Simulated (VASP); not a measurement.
Crystal: ZrTe3Pd.

```
CELL_PARAMETERS angstrom
5.31661 0.00000 0.00000
0.00000 5.31661 0.00000
0.00000 0.00000 5.65905
ATOMIC_POSITIONS crystal
Zr 0.50000 0.50000 0.50000
Te 0.00000 0.50000 0.00000
Te 0.50000 0.00000 0.00000
Te 0.00000 0.00000 0.50000
Pd 0.00000 0.00000 0.00000
```

The cell was generated, and may not be a known phase.

| Property | Result |
| --- | --- |
| Program | VASP 6.6.1 |
| Task | relaxation of cell and atoms |
| Functional | PBE |
| Potentials or basis | VASP PAW PBE potentials, release 64 (Zr_sv, Te, Pd) |
| Cutoff | 500 eV |
| k mesh | 3 × 3 × 3 |
| Occupations | gaussian, width 0.2 eV |
| Spin | no spin polarisation |

At the start: pressure -5.9 GPa; volume 31.99 Å³/atom.

Problem. Where does the relaxation end?

Solution. Over 4 steps the energy falls by 97.1 meV/atom and the volume is 28.17 Å³/atom (-12.0 %); space group P4/mmm (No. 123, to 0.1 Å) before, Pm-3m (No. 221, to 0.1 Å).

Step by step:
```
step  energy change (eV)  largest force (eV/Å)  pressure (GPa)  volume (Å³)
   1              0.0000                0.0000           -5.87       159.96
   2             -0.3807                0.0000            4.13       134.25
   3             -0.4490                0.0000            0.58       140.57
   4             -0.4857                0.0000            0.32       140.84
```

Final structure:
```cif
data_structure
_symmetry_space_group_name_H-M 'P 1'
_symmetry_Int_Tables_number 1
_cell_length_a 5.2031
_cell_length_b 5.2031
_cell_length_c 5.2024
_cell_angle_alpha 90.000
_cell_angle_beta 90.000
_cell_angle_gamma 90.000
_cell_volume 140.84
loop_
_atom_site_label
_atom_site_type_symbol
_atom_site_fract_x
_atom_site_fract_y
_atom_site_fract_z
_atom_site_occupancy
Zr1 Zr 0.50000 0.50000 0.50000 1
Te1 Te 0.00000 0.50000 0.00000 1
Te2 Te 0.50000 0.00000 0.00000 1
Te3 Te 0.00000 0.00000 0.50000 1
Pd1 Pd 0.00000 0.00000 0.00000 1
```

Caveat: the k points lie up to 0.40 Å⁻¹ apart in the final cell; the highest band isn't always empty, so the run may have too few bands.

Run time: the PBE cell relaxation behind this (5 atoms in its input) took 2.7 min (wall time) on one MPI rank of Intel Xeon 8481C. The command was `mpirun -np 1 vasp_std > vasp.out`. The host was shared, so the time is rough.

Follow-up:

The output of the VASP run above holds a warning:

```
Your highest band is occupied at some k-points! Unless you are
performing a calculation for an insulator or semiconductor, without
unoccupied bands, you have included TOO FEW BANDS!! Please increase
the parameter NBANDS in file INCAR to ensure that the highest band
is unoccupied at all k-points. It is always recommended to include
a few unoccupied bands to accelerate the convergence of
molecular-dynamics runs (even for insulators or semiconductors),
since the presence of unoccupied bands improves wavefunction
prediction and helps to suppress 'band-crossings'.
```

With 24 bands the highest one wasn't always empty. A run without an empty band can't tell whether further states should be occupied, and if they should, its results are off.

The run was repeated with this line in the INCAR, all else as before:

```
NBANDS = 34
```

The warning no longer appears.

|  | first run | second run |
| --- | --- | --- |
| relaxed volume per atom (Å³) | 28.17 | 28.16 |
| relaxed length of the first cell vector (Å) | 5.203 | 5.203 |
| relaxed length of the third cell vector (Å) | 5.202 | 5.202 |

Here the values hardly move, which could only be known by checking.

Both runs used VASP 6.6.1, the later one in a build with local bug fixes. The second took 120 s on one core of an Intel Xeon Platinum 8375C, on a shared host.
